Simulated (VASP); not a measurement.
# Sb (P-6m2) in VASP: relaxation of cell and atoms with PBE

Aim: the relaxation of cell and atoms of Sb with PBE.

All numbers are computed with VASP 6.6.1; they aren't measurements. Logs are shortened: lines on timing, memory, paths and dates and some standing lists are left out, and cuts for length are marked.

### 1 The cell of the first run

It takes space group P-6m2 (No. 187, hexagonal). The conventional cell has a = 3.491 Å, b = 3.491 Å, c = 17.033 Å, α = 90.00°, β = 90.00°, γ = 120.00°. Sb (site symmetry 3m) has 12 Sb at 3.42 to 3.49 Å within 4.5 Å. Sb (site symmetry -6m2) has 12 Sb at 3.49 to 3.54 Å within 4.6 Å. Sb (site symmetry 3m) has 12 Sb at 3.42 to 3.54 Å within 4.5 Å. Within 4.6 Å of Sb (site symmetry -6m2) lie 12 Sb at 3.48 to 3.49 Å.

### 2 Relaxation of cell and atoms, PBE

Input file INCAR:

```
PREC = Accurate
ENCUT = 500
EDIFF = 1E-7
ISMEAR = 0
SIGMA = 0.1
LREAL = False
LASPH = True
NELM = 300
ALGO = All
ISIF = 3
LWAVE = False
LCHARG = False
GGA = PE
IBRION = 2
NSW = 90
EDIFFG = -0.04
GGA_COMPAT = False
NELMIN = 4
ISEARCH = 1
KPAR = 4
```

Input file KPOINTS:

```
regular mesh
0
Gamma
  6 6 1
```

Input file POSCAR:

```
Sb
1.0
    3.4908476700      0.0000000000      0.0000000000
   -1.7454238300      3.0231627600      0.0000000000
    0.0000000000      0.0000000000     17.0328287200
Sb
6
Direct
    0.6666666700      0.3333333300      0.6667871500
    0.6666666700      0.3333333300      0.3332128500
    0.6666666700      0.3333333300      0.0000000000
    0.0000000000      0.0000000000      0.8290675900
    0.0000000000      0.0000000000      0.5000000000
    0.0000000000      0.0000000000      0.1709324100
```

Potentials or basis: VASP PAW PBE potentials, release 64 (Sb).

Launch:

```bash
cat potpaw_PBE.64/Sb/POTCAR > POTCAR
mpirun -np 4 vasp_std > vasp.out
```

OUTCAR:

```text
PREC = Accurate
   ENCUT = 500
   EDIFF = 1E-7
   ISMEAR = 0
   LREAL = False
   LASPH = True
   NELM = 300
   ISIF = 3
   GGA = PE
   IBRION = 2
   NSW = 90
   EDIFFG = -0.04
   NELMIN = 4

 ion  position               nearest neighbor table
   1  0.667  0.333  0.667-   4 3.42   4 3.42   4 3.42   5 3.48   5 3.48   5 3.48
   2  0.667  0.333  0.333-   6 3.42   6 3.42   6 3.42   5 3.48   5 3.48   5 3.48
   3  0.667  0.333  0.000-   4 3.54   6 3.54   4 3.54   6 3.54   4 3.54   6 3.54
   4  0.000  0.000  0.829-   1 3.42   1 3.42   1 3.42   3 3.54   3 3.54   3 3.54
   5  0.000  0.000  0.500-   1 3.48   2 3.48   1 3.48   2 3.48   1 3.48   2 3.48
   6  0.000  0.000  0.171-   2 3.42   2 3.42   2 3.42   3 3.54   3 3.54   3 3.54

  LATTYP: Found a hexagonal cell.
 ALAT       =     3.4908476700
 C/A-ratio  =     4.8792815758

  Lattice vectors:

 A1 = (   3.4908476700,   0.0000000000,   0.0000000000)
 A2 = (  -1.7454238300,   3.0231627600,   0.0000000000)
 A3 = (   0.0000000000,   0.0000000000,  17.0328287200)

Analysis of symmetry for initial positions (statically):
=====================================================================
 Subroutine PRICEL returns:
 Original cell was already a primitive cell.

 Routine SETGRP: Setting up the symmetry group for a
 hexagonal supercell.

 Subroutine GETGRP returns: Found 12 space group operations
 (whereof 12 operations were pure point group operations)
 out of a pool of 24 trial point group operations.

The static configuration has the point symmetry D_3h.

Analysis of symmetry for dynamics (positions and initial velocities):
=====================================================================
 Subroutine PRICEL returns:
 Original cell was already a primitive cell.

 Routine SETGRP: Setting up the symmetry group for a
 hexagonal supercell.

 Subroutine GETGRP returns: Found 12 space group operations
 (whereof 12 operations were pure point group operations)
 out of a pool of 24 trial point group operations.

The dynamic configuration has the point symmetry D_3h.

 Subroutine INISYM returns: Found 12 space group operations
 (whereof 12 operations are pure point group operations),
 and found     1 'primitive' translations

----------------------------------------------------------------------------------------

                                     Primitive cell

  volume of cell :     179.7543

[... 73 lines left out ...]
   LNONCOLLINEAR =      F non collinear calculations
   LSORBIT =      F    spin-orbit coupling
   LASPH  =      T    aspherical Exc in radial PAW
   ENCUT  =  500.0 eV  36.75 Ry    6.06 a.u.   6.36  6.36 31.05*2*pi/ulx,y,z
   NELM   =    300;   NELMIN=  4; NELMDL= -5     # of ELM steps
   EDIFF  = 0.1E-06   stopping-criterion for ELM
   LREAL  =      F    real-space projection
   EDIFFG = -.4E-01   stopping-criterion for IOM
   NSW    =     90    number of steps for IOM
   IBRION =      2    ionic relax: 0-MD 1-quasi-New 2-CG
   NFREE  =      1    steps in history (QN), initial steepest desc. (CG)
   ISIF   =      3    stress and relaxation
   ISYM   =      2    0-nonsym 1-usesym 2-fastsym
   POTIM  = 0.5000    time-step for ionic-motion
   TEBEG  =    0.0;   TEEND  =   0.0 temperature during run
   PSTRESS=    0.0 pullay stress
   NELECT =      30.0000    total number of electrons
   NUPDOWN=      -1.0000    fix difference up-down
   EMIN   =  10.00;   EMAX   =-10.00  energy-range for DOS
   EFERMI =   0.00;   METHOD = LEGACY
   ISMEAR =     0;   SIGMA  =   0.10  broadening in eV -4-tet -1-fermi 0-gaus
   EFERMI_NEDOS =   21; number of points for ismear=-14 and -15
   IALGO  =     58    algorithm
   IMIX   =      4    mixing-type and parameters
     AMIX     =   0.40;   BMIX     =  1.00
     AMIX_MAG =   1.60;   BMIX_MAG =  1.00
  volume/ion in A,a.u.               =      29.96       202.17
  Fermi-wavevector in a.u.,A,eV,Ry     =   0.901340  1.703286 11.053571  0.812415
  Thomas-Fermi vector in A             =   2.024409
   LORBIT       =      0    0 simple, 1 ext, 2 COOP (PROOUT), +10 PAW based schemes
   GGA     = PE    functional components
   LHFCALC =     F    Hartree Fock is set to
   AEXX    =    0.0000 exact exchange contribution
   IVDW    =     0    specifies the selected vdW correction
   LEPSILON=     F    determine dielectric tensor
   LRPA    =     F    only Hartree local field effects (RPA)
 conjugate gradient relaxation of ions
 non-spin polarized calculation
 Gauss-broadening in eV      SIGMA  =   0.10
  energy-cutoff  :      500.00
  volume of cell :      179.75
 maximum number of plane-waves:      4599
 NGX is ok and might be reduce to    28

--------------------------------------- Ionic step        1  -------------------------------------------

 number of electron      29.9999998 magnetization

 Free energy of the ion-electron system (eV)
  ---------------------------------------------------
  ext. energy  EPLUGINS =         0.00000000
  ---------------------------------------------------
  free energy    TOTEN  =       -22.95153459 eV

  energy without entropy =      -22.93870621  energy(sigma->0) =      -22.94512040

 E-fermi :   7.2601     XC(G=0):  -9.7717

 val. band max:        7.1901553696   @ k =   0.5000   0.0000   0.0000
 cond. band min:       7.3263932943   @ k =   0.5000   0.0000   0.0000
 fundamental gap:      0.1362379247
 Fermi energy:         7.2601224058

 k-point     1 :       0.0000    0.0000    0.0000
  band No.  band energies     occupation
      1      -4.9712      2.00000
      2      -4.5678      2.00000
      3      -4.3438      2.00000
      4      -3.1198      2.00000
      5      -2.9800      2.00000
      6      -1.7197      2.00000
[... 256 lines left out ...]
  FREE ENERGIE OF THE ION-ELECTRON SYSTEM (eV)
  ---------------------------------------------------
  free  energy   TOTEN  =       -23.2692878554 eV

  energy  without entropy=      -23.2643513716  energy(sigma->0) =      -23.26681961

[... ionic steps 4 to 9 ...]

--------------------------------------- Ionic step       10  -------------------------------------------

 number of electron      30.0000000 magnetization

------------------------ aborting loop because EDIFF is reached ----------------------------------------
[... 75 lines left out ...]
--------------------------------------- Ionic step       12  -------------------------------------------

 number of electron      30.0000001 magnetization

 Free energy of the ion-electron system (eV)
  ---------------------------------------------------
  ext. energy  EPLUGINS =         0.00000000
  ---------------------------------------------------
  free energy    TOTEN  =       -23.28308371 eV

  energy without entropy =      -23.27709850  energy(sigma->0) =      -23.28009111

 E-fermi :   8.4470     XC(G=0): -10.1775

 val. band max:        8.2469062532   @ k =   0.5000   0.0000   0.0000
 cond. band min:       8.5092054750   @ k =   0.5000   0.0000   0.0000
 fundamental gap:      0.2622992217
 Fermi energy:         8.4469840930

 k-point     1 :       0.0000    0.0000    0.0000
  band No.  band energies     occupation
      1      -4.4677      2.00000
      2      -3.9594      2.00000
      3      -3.9376      2.00000
      4      -2.4789      2.00000
      5      -2.4612      2.00000
      6      -1.0142      2.00000
[... 176 lines left out ...]
  FREE ENERGIE OF THE ION-ELECTRON SYSTEM (eV)
  ---------------------------------------------------
  free  energy   TOTEN  =       -23.2830837097 eV

  energy  without entropy=      -23.2770984766  energy(sigma->0) =      -23.28009109

 reached required accuracy - stopping structural energy minimisation
```

CONTCAR:

```text
Sb
   1.00000000000000
     3.3482432252111920   -0.0000000002342001   -0.0000000000000000
    -1.6741216080126742    2.8996636885986882   -0.0000000000000000
    -0.0000000000000000    0.0000000000000000   16.8449977009329963
  Sb
     6
Direct
     0.6666666699999979    0.3333333300000021    0.6658519318718634
     0.6666666699999979    0.3333333300000021    0.3341480681281366
     0.6666666699999979    0.3333333300000021    1.0000000000000000
     0.0000000000000000    0.0000000000000000    0.8329890482098011
     0.0000000000000000    0.0000000000000000    0.5000000000000000
     0.0000000000000000    0.0000000000000000    0.1670109517901988

  0.00000000E+00  0.00000000E+00  0.00000000E+00
  0.00000000E+00  0.00000000E+00  0.00000000E+00
  0.00000000E+00  0.00000000E+00  0.00000000E+00
  0.00000000E+00  0.00000000E+00  0.00000000E+00
  0.00000000E+00  0.00000000E+00  0.00000000E+00
  0.00000000E+00  0.00000000E+00  0.00000000E+00
```

Wall time 11 min (4 MPI ranks of Intel Xeon Platinum 8375C at 2.90GHz (Ice Lake), shared host); peak memory 0.3 GiB.

Results:

| Quantity | Value |
| --- | --- |
| Free energy | -23.2831 eV |
| Relaxed volume | 27.26 Å³/atom |
| Relaxed cell | a = 3.348 Å, b = 3.348 Å, c = 16.845 Å, α = 90.00°, β = 90.00°, γ = 120.00° |
| Space group after relaxing (to 0.1 Å) | P6_3/mmc (No. 194) |
| Energy gained by relaxing | 55.3 meV/atom |
| Ionic steps | 12 |
| Pressure after relaxing | 0.0 GPa |
| Largest force after relaxing | 0.035 eV/Å |

Forces in eV/Å, atoms in the order of the input:
```
Sb   0.000  0.000  0.035
Sb   0.000  0.000 -0.035
Sb   0.000  0.000  0.000
Sb   0.000  0.000  0.006
Sb   0.000  0.000  0.000
Sb   0.000  0.000 -0.006
```

Step by step:
```csv
step,energy change (eV),largest force (eV/Å),pressure (GPa),volume (Å³)
1,0.0000,0.1632,-4.75,179.75
2,-0.2691,0.2219,2.63,157.57
3,-0.3178,0.2113,0.17,163.14
4,-0.3176,0.2110,0.05,163.47
5,-0.3228,0.1634,-0.07,163.83
6,-0.3236,0.1383,-0.14,164.04
7,-0.3279,0.0973,-0.04,163.69
8,-0.3307,0.0405,0.11,163.21
9,-0.3307,0.0401,0.14,163.12
10,-0.3312,0.0418,-0.11,163.78
11,-0.3312,0.0407,-0.07,163.67
12,-0.3315,0.0354,-0.01,163.54
```

Final structure:
```xyz
6
Lattice="3.3482 0.0000 0.0000 -1.6741 2.8997 0.0000 0.0000 0.0000 16.8450" Properties=species:S:1:pos:R:3 pbc="T T T"
Sb    1.6741    0.9666   11.2163
Sb    1.6741    0.9666    5.6287
Sb    1.6741    0.9666   16.8450
Sb    0.0000    0.0000   14.0317
Sb    0.0000    0.0000    8.4225
Sb    0.0000    0.0000    2.8133
```

Levels at points of the mesh, in eV from the Fermi level:
```csv
k point,band 13,band 14,band 15,band 16,band 17,band 18
"(0.00, 0.00, 0.00)",3.73,4.08,4.08,4.10,4.10,4.81
"(0.50, 0.00, 0.00)",-2.29,-0.20,0.06,0.07,0.51,1.02
```

Caveat: the k points lie up to 0.37 Å⁻¹ apart in the final cell; the highest band isn't always empty, so the run may have too few bands; spin-orbit coupling is left out, which moves the levels of the heavy elements.

Refining the calculation:

There is a warning in the output of the VASP run above:

```
Your highest band is occupied at some k-points! Unless you are
performing a calculation for an insulator or semiconductor, without
unoccupied bands, you have included TOO FEW BANDS!! Please increase
the parameter NBANDS in file INCAR to ensure that the highest band
is unoccupied at all k-points. It is always recommended to include
a few unoccupied bands to accelerate the convergence of
molecular-dynamics runs (even for insulators or semiconductors), [...]
```

With 19 bands the highest one wasn't always empty. A run without an empty band can't tell whether further states should be occupied, and if they should, its results are off.

So the calculation was run again with this line in the INCAR, all else as before:

```
NBANDS = 27
```

The warning no longer appears.

|  | first run | second run |
| --- | --- | --- |
| energy per atom, σ → 0 (eV) | -3.8800 | -3.8934 |
| relaxed length of the first cell vector (Å) | 3.348 | 3.353 |

With the change the energy per atom falls by 0.0134 eV. As far as this setting goes, the second run's values are the better ones. But the second run ends far from its input cell, whose plane waves it kept, so it should be relaxed again from there. The other settings and the input cell are as before, and weren't tested.

Both runs used VASP 6.6.1, the later one in a build with local bug fixes that don't change this comparison. The second took 6.3 min on one core of an Intel Xeon 6975P-C, on a shared host.
